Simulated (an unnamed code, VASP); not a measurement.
## Two plane-wave programs on LiS3

The input INCAR:

```
  ALGO = Normal
  EDIFF = 1E-6
  EDIFFG = -0.04
  ENCUT = 600
  GGA = PE
  IBRION = 2
  ISIF = 3
  ISMEAR = 0
  LASPH = T
  LCHARG = F
  LREAL = F
  LWAVE = F
  NELM = 100
  NSW = 90
  PREC = Accurate
  SIGMA = 0.1
```

File KPOINTS:

```
k-points
0
Gamma
  4 4 4
```

POSCAR

```
LiS3
1.0
    5.3816391300      0.0000000000      0.0000000000
    0.0000000000      5.3816391300      0.0000000000
    0.0000000000      0.0000000000      5.3816391300
Li S
2 6
Direct
    0.0000000000      0.0000000000      0.0000000000
    0.5000000000      0.5000000000      0.5000000000
    0.2500000000      0.0000000000      0.5000000000
    0.7500000000      0.0000000000      0.5000000000
    0.0000000000      0.5000000000      0.2500000000
    0.0000000000      0.5000000000      0.7500000000
    0.5000000000      0.7500000000      0.0000000000
    0.5000000000      0.2500000000      0.0000000000
```

Input for the unnamed code:

```yaml
crystal:
  lattice:
    - [5.38163913, 0.0, 0.0]
    - [0.0, 5.38163913, 0.0]
    - [0.0, 0.0, 5.38163913]
  atoms:
    - { symbol: Li, position: [0.0, 0.0, 0.0] }
    - { symbol: Li, position: [0.5, 0.5, 0.5] }
    - { symbol: S, position: [0.25, 0.0, 0.5] }
    - { symbol: S, position: [0.75, 0.0, 0.5] }
    - { symbol: S, position: [0.0, 0.5, 0.25] }
    - { symbol: S, position: [0.0, 0.5, 0.75] }
    - { symbol: S, position: [0.5, 0.75, 0.0] }
    - { symbol: S, position: [0.5, 0.25, 0.0] }
basis:
  ecutwfc: 420
kpoints:
  mp_grid: { grid: [4, 4, 4] }
hamiltonian:
  xc: pbe
scf:
  occupations: { method: gaussian, width: 0.1 }
  lower_state_search: "off"
output:
  forces: true
  stress: true
  eigenvalues: true
relax:
  adjacent_minimum: "off"
  f_tol: 0.04
  max_steps: 70
  cell: { stress_tol: 0.4 }
```

Change from the starting cell: species swapped into the Ta3Sn type (Pm-3n, No. 223).

Alike in both runs: task relaxation of cell and atoms; functional PBE; k mesh 4 × 4 × 4; occupations gaussian, width 0.1 eV; no spin polarisation.

```csv
,VASP,unnamed code
version,VASP 6.6.1,unnamed code
potentials or method,"VASP PAW PBE potentials, release 64 (Li_sv, S), cutoff 600 eV","scalar-relativistic, plane waves, PAW"
valence electrons in the cell,42,42
```

|  | VASP | unnamed code | unnamed code less VASP |
| --- | --- | --- | --- |
| gap on the k mesh at the Fermi level, each at its own relaxed structure (eV) | none | none | - |
| relaxed volume (Å³/atom) | 15.73 | 15.78 | +0.051 |
| relaxed cell length with the largest relative difference (Å) | 5.011 | 5.016 | +0.0054 |

A gap of «none» marks a metal or a gap that the smearing closes.

Noted on VASP's run: the cutoff is short for stress, so the pressure is rough; the volume moved by over 15 %; too few bands were computed for a metal, which may touch its energy and stress.

Time and hardware:

|  | unnamed code | VASP |
| --- | --- | --- |
| wall time | 12 s | not given |
| run on | 1 thread | 1 core |
| processor | Arm Neoverse V2 | Intel Xeon 6975P-C |
| launch command | `dft run input.yaml --threads 1 --pin off --max-ram 2560MiB --backend cpu --events-out ev --progress --plain --runs-dir out` | `mpirun -np 1 vasp_std > vasp.out` |

Each run was timed once on a host shared with other jobs, which can slow it. The unnamed code's time covers its whole relaxation, of 5 steps. The unnamed code was a development build. These times show the scale of the cost.

Checking the settings:

There is a warning in the output of the VASP run above:

```
Your highest band is occupied at some k-points! Unless you are
performing a calculation for an insulator or semiconductor, without
unoccupied bands, you have included TOO FEW BANDS!! Please increase
the parameter NBANDS in file INCAR to ensure that the highest band
is unoccupied at all k-points. It is always recommended to include
a few unoccupied bands to accelerate the convergence of
molecular-dynamics runs (even for insulators or semiconductors),
since the presence of unoccupied bands improves wavefunction
prediction and helps to suppress 'band-crossings'.
```

With 26 bands the highest one wasn't always empty. A run without an empty band can't tell whether further states should be occupied, and if they should, its results are off.

So the calculation was run again with this line in the INCAR, all else as before:

```
NBANDS = 37
```

The warning no longer appears.

|  | first run | second run |
| --- | --- | --- |
| relaxed volume per atom (Å³) | 15.73 | 15.72 |
| relaxed length of the first cell vector (Å) | 5.011 | 5.010 |

Here the values hardly move, which could only be known by checking.

Both runs used VASP 6.6.1, the later one in a build with local bug fixes.
